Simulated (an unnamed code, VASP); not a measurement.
# Cross-check of W2C between VASP and the unnamed code, part 2 of 2

One calculation is typed for both programs; each brings its own data sets. How far apart do they land? The cell is taken from a series of runs on this material, whose earlier steps may have relaxed, scaled, displaced or heated it; both programs get it as it stands.

VASP 6.6.1 and the unnamed code.

So far: Set-up; the unnamed code: zone-centre phonons, PBE.

## 3. VASP: zone-centre phonons, PBE

Level of this step: PBE; plane waves and PAW (C, W) (VASP).

The same cell, functional, mesh and smearing now go to VASP, with its own data sets.

Lines of VASP's logs that name or quote its potential files are left out.

Contents of INCAR:

```
SYSTEM = W2C
PREC = Accurate
ENCUT = 600
EDIFF = 1E-08
NELM = 120
ISMEAR = 1
SIGMA = 0.2
LREAL = .FALSE.
ALGO = Normal
GGA = PE
NBANDS = 14
LASPH = .TRUE.
LORBIT = 11
LWAVE = .FALSE.
LCHARG = .FALSE.
ISIF = 2
LDIPOL = .TRUE.
IDIPOL = 3
DIPOL = 0.5 0.5 0.35
LVHAR = .TRUE.
IBRION = 8
GGA_COMPAT = .FALSE.
NELMDL = -8
KPAR = 2
```

Contents of POSCAR:

```
W2C
1.0
    2.8739283236      0.0000000000      0.0000000000
   -1.4369641618      2.4391170381      0.0000000000
    0.0000000000      0.0000000000     28.6000000000
C W
1 2
Direct
    0.0000000000      0.0000000000      0.3496503497
    0.3371765828      0.6743531656      0.3966542501
    0.6628234172      0.3256468344      0.3026464493
```

Contents of KPOINTS:

```
Automatic mesh
0
Gamma
18 18 1
0 0 0
```

PAW data sets: C and W (PBE family, release 64).

Command:

```bash
$ mpirun -np 2 vasp_std
```

Numbers of over 12 decimals in the logs are rounded to 6 here.

Output:

```text
[banner, memory and clock lines left out]
running    2 mpi-ranks, on    1 nodes
 distrk:  each k-point on    1 cores,    2 groups
 distr:  one band on    1 cores,    1 groups

 POSCAR found type information on POSCAR C W
 POSCAR found :  2 types and       3 ions
 LDA part: xc-table for (Slater+PW92), standard interpolation
 POSCAR, INCAR and KPOINTS ok, starting setup
 FFT: planning ... GRIDC
 FFT: planning ... GRID_SOFT
 FFT: planning ... GRID
 WAVECAR not read
 entering main loop
       N       E                     dE             d eps       ncg     rms          rms(c)
DAV:   1     0.107458949077E+03    0.10746E+03   -0.56182E+03  2548   0.922E+02
DAV:   2    -0.228129778561E+02   -0.13027E+03   -0.12329E+03  4482   0.182E+02
DAV:   3    -0.362689106968E+02   -0.13456E+02   -0.13010E+02  3556   0.686E+01
[... 3 lines left out ...]
DAV:   7    -0.367375732012E+02   -0.94968E-05   -0.94964E-05  3650   0.442E-02
DAV:   8    -0.367375734265E+02   -0.22532E-06   -0.22529E-06  3928   0.517E-03    0.371E+01
DAV:   9    -0.324535140881E+02    0.42841E+01   -0.18961E+01  3444   0.263E+01    0.131E+01
DAV:  10    -0.321768476132E+02    0.27667E+00   -0.18301E+00  2904   0.981E+00    0.682E+00
DAV:  11    -0.321274941158E+02    0.49353E-01   -0.23096E-01  3526   0.359E+00    0.858E-01
DAV:  12    -0.321198678967E+02    0.76262E-02   -0.32014E-02  3580   0.110E+00    0.281E-01
DAV:  13    -0.321188148458E+02    0.10531E-02   -0.49075E-03  3646   0.482E-01    0.102E-01
DAV:  14    -0.321186905455E+02    0.12430E-03   -0.22087E-04  3778   0.115E-01    0.590E-02
[...]
DAV:  21    -0.321190062201E+02   -0.12228E-04   -0.80385E-07  3304   0.242E-03    0.809E-04
DAV:  22    -0.321190137331E+02   -0.75130E-05   -0.26355E-07  3078   0.109E-03    0.673E-04
DAV:  23    -0.321190168976E+02   -0.31645E-05   -0.95418E-08  2962   0.799E-04    0.179E-04
DAV:  24    -0.321190182302E+02   -0.13326E-05   -0.33329E-08  2950   0.456E-04    0.979E-05
DAV:  25    -0.321190184484E+02   -0.21820E-06   -0.27092E-09  2678   0.161E-04    0.515E-05
DAV:  26    -0.321190186030E+02   -0.15463E-06   -0.29616E-09  2442   0.147E-04    0.317E-05
DAV:  27    -0.321190186430E+02   -0.39979E-07   -0.86549E-10  2354   0.855E-05    0.266E-05
DAV:  28    -0.321190186473E+02   -0.42955E-08   -0.84431E-11  2210   0.326E-05
   1 F= -.32119019E+02 E0= -.32118937E+02  d E =-.243619E-03
 Linear response reoptimize wavefunctions to high precision
DAV:   1    -0.321190186503E+02   -0.29409E-08   -0.53336E-11  2366   0.252E-05
DAV:   2    -0.321190186502E+02    0.13642E-10    0.89936E-12  2090   0.110E-05
 Linear response DOF=           6
 Linear response progress:
  Degree of freedom:   1/  6
       N       E                     dE             d eps       ncg     rms          rms(c)
RMM:   1    -0.119810284335E+00   -0.11981E+00    0.64253E-02  6243   0.204E+00
RMM:   2    -0.118045753195E+00    0.17645E-02   -0.43675E-03  4114   0.526E-01    0.264E-01
RMM:   3    -0.118302381206E+00   -0.25663E-03   -0.89769E-04  4003   0.185E-01    0.141E-01
RMM:   4    -0.119411904261E+00   -0.11095E-02   -0.81156E-04  3910   0.162E-01    0.244E-02
RMM:   5    -0.119244639190E+00    0.16727E-03   -0.38269E-05  4188   0.421E-02    0.232E-03
RMM:   6    -0.119269317179E+00   -0.24678E-04   -0.29009E-06  4495   0.858E-03    0.133E-03
RMM:   7    -0.119254599728E+00    0.14717E-04   -0.23132E-07  4212   0.304E-03    0.399E-04
RMM:   8    -0.119259898869E+00   -0.52991E-05   -0.51499E-08  4380   0.106E-03    0.146E-04
RMM:   9    -0.119258723880E+00    0.11750E-05   -0.82471E-09  4451   0.357E-04    0.129E-05
RMM:  10    -0.119258743567E+00   -0.19687E-07   -0.14354E-08  4826   0.887E-05    0.737E-06
RMM:  11    -0.119258730095E+00    0.13472E-07    0.12752E-08  4519   0.279E-05    0.339E-06
RMM:  12    -0.119258760863E+00   -0.30768E-07   -0.12812E-08  4780   0.103E-05    0.952E-07
RMM:  13    -0.119258760514E+00    0.34867E-09   -0.87891E-10  3819   0.450E-06    0.254E-07
 first order change of Fermi-energy   0.18570E-03
 force on displaced ion       1 direction 1 : -14.742   0.000   0.000
 Linear response progress:
  Degree of freedom:   2/  6
       N       E                     dE             d eps       ncg     rms          rms(c)
RMM:   1    -0.119860159306E+00   -0.11986E+00    0.57009E-02  6205   0.202E+00
RMM:   2    -0.117823178205E+00    0.20370E-02   -0.42967E-03  4100   0.518E-01    0.257E-01
RMM:   3    -0.118114871054E+00   -0.29169E-03   -0.86294E-04  3998   0.180E-01    0.137E-01
RMM:   4    -0.119253163415E+00   -0.11383E-02   -0.80277E-04  3957   0.160E-01    0.317E-02
RMM:   5    -0.119217164849E+00    0.35999E-04   -0.59067E-05  4303   0.428E-02    0.242E-02
RMM:   6    -0.119067415964E+00    0.14975E-03   -0.17082E-05  3923   0.247E-02    0.389E-03
RMM:   7    -0.119085206275E+00   -0.17790E-04   -0.74267E-07  4306   0.560E-03    0.813E-04
RMM:   8    -0.119082362735E+00    0.28435E-05   -0.48550E-08  4407   0.123E-03    0.203E-04
RMM:   9    -0.119083042273E+00   -0.67954E-06    0.79400E-10  4637   0.335E-04    0.777E-05
RMM:  10    -0.119083069686E+00   -0.27413E-07    0.59888E-09  4543   0.936E-05    0.181E-05
[...]
RMM:  13    -0.144218834874E+00    0.13428E-05    0.53273E-08  4510   0.625E-04    0.134E-04
RMM:  14    -0.144217809908E+00    0.10250E-05    0.36603E-08  4714   0.441E-04    0.492E-05
RMM:  15    -0.144217105527E+00    0.70438E-06   -0.48772E-08  4539   0.217E-04    0.164E-05
RMM:  16    -0.144216900971E+00    0.20456E-06   -0.22011E-08  4580   0.121E-04    0.162E-05
RMM:  17    -0.144216980087E+00   -0.79116E-07    0.22502E-08  4600   0.482E-05    0.906E-06
RMM:  18    -0.144217171217E+00   -0.19113E-06   -0.19057E-09  4472   0.412E-05    0.125E-05
RMM:  19    -0.144217299289E+00   -0.12807E-06    0.45511E-09  4334   0.179E-05    0.526E-06
RMM:  20    -0.144217586615E+00   -0.28733E-06    0.26564E-09  4287   0.207E-05    0.177E-06
RMM:  21    -0.144217616500E+00   -0.29885E-07    0.17172E-09  4356   0.577E-06    0.124E-06
RMM:  22    -0.144217656099E+00   -0.39599E-07    0.69591E-10  3951   0.574E-06    0.224E-07
RMM:  23    -0.144217656641E+00   -0.54229E-09    0.85950E-10  3008   0.268E-06    0.172E-07
 first order change of Fermi-energy  -0.27823E-01
 force on displaced ion       1 direction 3 :  -0.000  -0.218 -18.894
 Linear response progress:
  Degree of freedom:   4/  6
       N       E                     dE             d eps       ncg     rms          rms(c)
RMM:   1    -0.110255316231E+00   -0.11026E+00   -0.97799E-02  8118   0.196E+00
RMM:   2    -0.108113032640E+00    0.21423E-02   -0.31761E-03  7075   0.363E-01    0.198E-01
RMM:   3    -0.107067188046E+00    0.10458E-02   -0.51571E-04  7365   0.131E-01    0.118E-01
RMM:   4    -0.106492298054E+00    0.57489E-03   -0.59680E-04  7294   0.148E-01    0.197E-02
RMM:   5    -0.106509878833E+00   -0.17581E-04   -0.11911E-05  8161   0.195E-02    0.355E-03
RMM:   6    -0.106511070636E+00   -0.11918E-05   -0.15499E-06  7962   0.587E-03    0.322E-03
RMM:   7    -0.106510395568E+00    0.67507E-06   -0.50607E-07  7788   0.309E-03    0.689E-04
RMM:   8    -0.106508511923E+00    0.18836E-05   -0.36476E-08  7999   0.981E-04    0.180E-04
RMM:   9    -0.106507898701E+00    0.61322E-06   -0.86418E-09  8395   0.291E-04    0.579E-05
RMM:  10    -0.106507793565E+00    0.10514E-06    0.38674E-09  7995   0.116E-04    0.201E-05
RMM:  11    -0.106507809987E+00   -0.16423E-07   -0.14143E-08  8529   0.333E-05    0.871E-06
RMM:  12    -0.106507830070E+00   -0.20082E-07   -0.54015E-09  7804   0.179E-05    0.143E-06
RMM:  13    -0.106507833853E+00   -0.37831E-08   -0.33986E-09  8337   0.767E-06    0.612E-07
 first order change of Fermi-energy  -0.74459E-03
 force on displaced ion       2 direction 1 :  -6.999   0.020  -0.002
 Linear response progress:
  Degree of freedom:   5/  6
       N       E                     dE             d eps       ncg     rms          rms(c)
RMM:   1    -0.110274136416E+00   -0.11027E+00   -0.98497E-02  4518   0.196E+00
RMM:   2    -0.108059003138E+00    0.22151E-02   -0.31813E-03  3924   0.363E-01    0.197E-01
RMM:   3    -0.106974081579E+00    0.10849E-02   -0.52817E-04  4067   0.133E-01    0.118E-01
RMM:   4    -0.106381963686E+00    0.59212E-03   -0.61480E-04  4021   0.150E-01    0.208E-02
RMM:   5    -0.106417979711E+00   -0.36016E-04   -0.33959E-05  4461   0.287E-02    0.219E-02
RMM:   6    -0.106395055334E+00    0.22924E-04   -0.16007E-05  4323   0.181E-02    0.225E-03
RMM:   7    -0.106395280157E+00   -0.22482E-06   -0.72638E-07  4401   0.391E-03    0.685E-04
RMM:   8    -0.106393378734E+00    0.19014E-05   -0.34678E-08  4496   0.994E-04    0.226E-04
RMM:   9    -0.106392594975E+00    0.78376E-06   -0.42372E-09  4455   0.355E-04    0.781E-05
RMM:  10    -0.106392461056E+00    0.13392E-06   -0.31119E-10  4623   0.126E-04    0.213E-05
RMM:  11    -0.106392482792E+00   -0.21737E-07   -0.11072E-08  4601   0.445E-05    0.109E-05
RMM:  12    -0.106392514464E+00   -0.31671E-07    0.66391E-09  4498   0.241E-05    0.412E-06
RMM:  13    -0.106392522192E+00   -0.77286E-08   -0.51930E-09  4648   0.140E-05    0.282E-06
 first order change of Fermi-energy  -0.10940E+00
 force on displaced ion       2 direction 2 :   0.000  -7.123  -0.065
 Linear response progress:
  Degree of freedom:   6/  6
       N       E                     dE             d eps       ncg     rms          rms(c)
RMM:   1    -0.179431621195E+00   -0.17943E+00    0.37545E-02  6836   0.270E+00
RMM:   2    -0.172778942175E+00    0.66527E-02   -0.13719E-02  4039   0.942E-01    0.684E-01
RMM:   3    -0.260099894511E+00   -0.87321E-01   -0.14923E-01  5353   0.156E+00    0.140E+00
[... 18 lines left out ...]
RMM:  22    -0.149459856910E+00   -0.87135E-07    0.68034E-09  4028   0.834E-06    0.103E-06
RMM:  23    -0.149459868755E+00   -0.11845E-07    0.38017E-09  4009   0.524E-06    0.348E-07
RMM:  24    -0.149459871566E+00   -0.28113E-08    0.18469E-09  2897   0.430E-06    0.179E-07
 first order change of Fermi-energy   0.36648E+00
 force on displaced ion       2 direction 3 :   0.000  -0.035 -19.071
 Linear response finished
```

Hardware: 2 MPI ranks of Intel Xeon Platinum 8375C at 2.90GHz (Ice Lake), shared host.

Parts of OUTCAR (step 3):

```text
ion  position               nearest neighbor table
   1  0.000  0.000  0.350-   2 2.12   3 2.12   3 2.12   2 2.12   3 2.12   2 2.12
   2  0.337  0.674  0.397-   1 2.12   1 2.12   1 2.12   3 3.12   3 3.16   3 3.16
   3  0.663  0.326  0.303-   1 2.12   1 2.12   1 2.12   2 3.12   2 3.16   2 3.16

  LATTYP: Found a base centered orthorhombic cell.
 ALAT       =     2.8739283236
 B/A-ratio  =     1.6974097914
 C/A-ratio  =     9.9515355916

 Subroutine GETGRP returns: Found  4 space group operations
 (whereof  2 operations were pure point group operations)

The static configuration has the point symmetry C_1h.
 The point group associated with its full space group is C_2h.

 Found     91 irreducible k-points:

   k-points           NKPTS =     91   k-points in BZ     NKDIM =     91   number of bands    NBANDS=     14

   dimension x,y,z NGX =    24 NGY =   24 NGZ =  240
   dimension x,y,z NGXF=    48 NGYF=   48 NGZF=  480

   ENCUT  =  600.0 eV  44.10 Ry    6.64 a.u.   5.74  5.65 57.12*2*pi/ulx,y,z

   NELECT =      16.0000    total number of electrons

 k-points in reciprocal lattice and weights: Automatic mesh
   0.00000000  0.00000000  0.00000000       0.003
   0.05555556 -0.00000000  0.00000000       0.012
   0.11111111 -0.00000000  0.00000000       0.012
   0.16666667 -0.00000000  0.00000000       0.012
   0.22222222  0.00000000  0.00000000       0.012
   0.27777778 -0.00000000  0.00000000       0.012
   0.33333333  0.00000000  0.00000000       0.012
   0.38888889  0.00000000  0.00000000       0.012
   0.44444444  0.00000000  0.00000000       0.012
[...]
0.11111111  0.44444444  0.00000000       0.006
   0.00000000  0.50000000  0.00000000       0.003

 dipolmoment           0.000000      0.000000      0.000000 electrons x Angstroem

 average (electrostatic) potential at core
       1 -58.1047       2 -48.5536       3 -48.5536

  Total        0.4073325      1.7523697     -0.0529199      0.0000000      0.0035308      0.0000000
  in kB        3.2552555     14.0043102     -0.4229171      0.0000000      0.0282168      0.0000000
  external PRESSURE =       5.6122162 kB  Pullay stress =       0.0000000 kB

  energy-cutoff  :      600.00
  volume of cell :      200.48
      direct lattice vectors                 reciprocal lattice vectors
     2.873928324  0.000000000  0.000000000     0.347955790  0.204992213  0.000000000
    -1.436964162  2.439117038  0.000000000     0.000000000  0.409984426  0.000000000
     0.000000000  0.000000000 28.600000000     0.000000000  0.000000000  0.034965035

 POSITION                                       TOTAL-FORCE (eV/Angst)
 -----------------------------------------------------------------------------------
      0.00000      0.00000     10.00000         0.000000      0.000000      0.000000
     -0.00000      1.64483     11.34431        -0.000000      0.001171     -0.010775
      1.43696      0.79429      8.65569         0.000000     -0.001171      0.010775
 -----------------------------------------------------------------------------------
    total drift:                                0.000000     -0.000000      0.000005

 Eigenvectors and eigenvalues of the dynamical matrix
 ----------------------------------------------------

   1 f  =   20.276782 THz   127.402776 2PiTHz  676.360630 cm-1    83.857993 meV
             X         Y         Z           dx          dy          dz
      0.000000  0.000000 10.000000    -0.000000    0.041251    0.966565
     -0.000000  1.644826 11.344312     0.000000   -0.005332   -0.178875
      1.436964  0.794291  8.655688     0.000000   -0.005332   -0.178875

   2 f  =   17.600415 THz   110.586667 2PiTHz  587.086642 cm-1    72.789434 meV
             X         Y         Z           dx          dy          dz
      0.000000  0.000000 10.000000    -0.984058    0.000000   -0.000000
     -0.000000  1.644826 11.344312     0.125757   -0.000000    0.000000
      1.436964  0.794291  8.655688     0.125757   -0.000000    0.000000

   3 f  =   17.438072 THz   109.566641 2PiTHz  581.671486 cm-1    72.118040 meV
             X         Y         Z           dx          dy          dz
      0.000000  0.000000 10.000000     0.000000    0.983196   -0.040202
     -0.000000  1.644826 11.344312    -0.000000   -0.125630    0.008496
      1.436964  0.794291  8.655688     0.000000   -0.125630    0.008496

   4 f  =    5.162519 THz    32.437065 2PiTHz  172.203106 cm-1    21.350454 meV
             X         Y         Z           dx          dy          dz
      0.000000  0.000000 10.000000     0.000000   -0.000000    0.000000
     -0.000000  1.644826 11.344312    -0.000000    0.000022    0.707107
      1.436964  0.794291  8.655688     0.000000   -0.000022   -0.707107

   5 f  =    3.052259 THz    19.177909 2PiTHz  101.812404 cm-1    12.623124 meV
             X         Y         Z           dx          dy          dz
      0.000000  0.000000 10.000000     0.000000   -0.000000   -0.000000
     -0.000000  1.644826 11.344312    -0.000000   -0.707107    0.000022
      1.436964  0.794291  8.655688     0.000000    0.707107   -0.000022

   6 f  =    2.968026 THz    18.648657 2PiTHz   99.002688 cm-1    12.274763 meV
             X         Y         Z           dx          dy          dz
      0.000000  0.000000 10.000000    -0.000000    0.000000   -0.000000
     -0.000000  1.644826 11.344312     0.707107   -0.000000    0.000000
      1.436964  0.794291  8.655688    -0.707107    0.000000   -0.000000

   7 f/i=    0.000113 THz     0.000707 2PiTHz    0.003754 cm-1     0.000465 meV
             X         Y         Z           dx          dy          dz
      0.000000  0.000000 10.000000     0.177847    0.000000   -0.000000
     -0.000000  1.644826 11.344312     0.695834    0.000000   -0.000000
      1.436964  0.794291  8.655688     0.695834    0.000000   -0.000000

   8 f/i=    0.000441 THz     0.002770 2PiTHz    0.014708 cm-1     0.001824 meV
             X         Y         Z           dx          dy          dz
      0.000000  0.000000 10.000000     0.000000   -0.177829    0.000196
     -0.000000  1.644826 11.344312     0.000000   -0.695836    0.000766
      1.436964  0.794291  8.655688     0.000000   -0.695836    0.000766

   9 f/i=    1.568672 THz     9.856257 2PiTHz   52.325265 cm-1     6.487503 meV
             X         Y         Z           dx          dy          dz
      0.000000  0.000000 10.000000     0.000000    0.001225   -0.253249
     -0.000000  1.644826 11.344312     0.000000   -0.000946   -0.684055
      1.436964  0.794291  8.655688     0.000000   -0.000946   -0.684055

 ELASTIC MODULI CONTR FROM IONIC RELAXATION (kBar)
 Direction    XX          YY          ZZ          XY          YZ          ZX
 --------------------------------------------------------------------------------
 XX        -301.4091   -164.3372   -364.4572     -0.0000     85.0211      0.0000
 YY        -164.3372   -294.9045   -366.1976      0.0000    -79.9167     -0.0000
 ZZ        -364.4572   -366.1976   -577.3264      0.0000     -0.2067     -0.0000
 XY          -0.0000      0.0000      0.0000    -53.2458      0.0000     80.6267
 YZ          85.0211    -79.9167     -0.2067      0.0000   -101.6473     -0.0000
 ZX           0.0000     -0.0000     -0.0000     80.6267     -0.0000   -122.0878
 --------------------------------------------------------------------------------

 vacuum level on the upper side and lower side of the slab         2.529         2.529
```

Energies printed during the response cycles are not total energies of the cell. The data set W keeps the semicore shell frozen, which is cheaper and a little less accurate.

## 4. Differences

Known differences besides the potentials themselves: the unnamed code cuts the interaction across the vacuum, VASP repeats the sheet with a dipole correction (LDIPOL); the data sets hold 32 valence electrons in the unnamed code (on its PAW soft_1 files) and 16 in VASP; the cutoff is 420 eV in the unnamed code and 600 eV in VASP. Total energies have different zeros and are not compared.

Both answers:

```
                              quantity  unnamed  VASP  difference
frequency 1 of the sorted lists (cm⁻¹)     0.0  -52.3       +52.3
```

That frequency is where the two lists differ most. Here are all the zone-centre modes by rising frequency (cm⁻¹; imaginary ones negative). Three are rigid translations and should lie at zero:

```
program                                                     modes
 unnamed   0.0, 0.0, 0.0, 97.3, 100.1, 170.2, 571.4, 575.9, 722.4
   VASP  -52.3, 0.0, 0.0, 99.0, 101.8, 172.2, 581.7, 587.1, 676.4
```

Not compared: the zone-centre modes one by one (VASP has an acoustic mode far from zero). Where the cell holds vacuum, a pressure given here is an average over it and none of the material.

## 5. What came out

| Item | Value |
| --- | --- |
| difference in frequency 1 of the sorted lists (zone-centre phonons, PBE) | 52 cm⁻¹ |

In words: The difference in frequency 1 of the sorted lists is 52 cm⁻¹ (zone-centre phonons, PBE). The data sets hold unlike numbers of valence electrons (32 in the unnamed code and 16 in VASP), so part of the differences may come from the potentials. What causes the difference of the zone-centre phonons, PBE pair stays open here. Such differences can come from data sets, numerical settings and the points named under the comparisons, not from the functional's error against experiment.

## A fault in the set-up: the dipole correction in a response run

The input of VASP's phonon run in step 3 combines linear response (IBRION = 8) with the dipole correction (LDIPOL). VASP doesn't warn of that, but in this version the combination can spoil the modes that move atoms along the normal. The modes show it: a free slab can be moved in any direction at no cost, so three of them must be zero, yet only two lie within 10 cm⁻¹ of zero.

The rerun leaves the dipole correction out. Changes to INCAR:

```diff
-LDIPOL = .TRUE.
-IDIPOL = 3
-DIPOL = 0.5 0.5 0.35
-LVHAR = .TRUE.
-KPAR = 2
+KPAR = 8
```

KPAR shares the k points among the ranks. The runs of the test:

| run | LDIPOL |
| --- | --- |
| first run | on |
| rerun | off |
| finite displacements | on |

The modes in cm⁻¹, with imaginary ones negative and each column sorted, so that a row need not be the same vibration throughout:

| no. | first run | rerun | finite displacements | unnamed code, unchanged |
| --- | --- | --- | --- | --- |
| 1 | -52.3 | -0.1 | 0.0 | 0.0 |
| 2 | 0.0 | -0.1 | 0.0 | 0.0 |
| 3 | 0.0 | 0.0 | 0.0 | 0.0 |
| 4 | 99.0 | 99.0 | 99.0 | 97.3 |
| 5 | 101.8 | 101.8 | 101.7 | 100.1 |
| 6 | 172.2 | 172.2 | 172.2 | 170.2 |
| 7 | 581.7 | 581.7 | 581.7 | 571.4 |
| 8 | 587.1 | 587.1 | 587.1 | 575.9 |
| 9 | 676.4 | 736.8 | 736.8 | 722.4 |

Finite displacements (IBRION = 6) are an independent check, and do work with the dipole correction. Row by row, the rerun and that check differ by at most 0.2 cm⁻¹. Differences are taken before rounding. The first run was on 2 MPI ranks of Intel Xeon Platinum 8375C at 2.90GHz (Ice Lake), shared host. The new runs used another build of VASP 6.6.1, on 8 MPI ranks of AMD EPYC (Zen 4) in a virtual machine, shared host.

Row by row, the first run and the rerun differ most at no. 1 (-52.3 against -0.1 cm⁻¹) and no. 9 (676.4 against 736.8 cm⁻¹). Row by row, the rerun and the unnamed code differ by at most 14.4 cm⁻¹. The new values replace the first ones. The other numbers above are still those of the first settings.

[Lines on the potential files, build, host, timing and source positions are cut from VASP's logs without a mark.]

[Logs are printed without paths, hosts, clocks, repeated set-up lines and the standing remarks that a program may print on its own settings, such as how far it seeks lower states.]

[Hosts, paths, dates, database ids (printed as entryN), source tags and the programs' standing remarks are cut or masked in the printed files.]

[VASP runs that did not converge can be left out without a line of their own.]
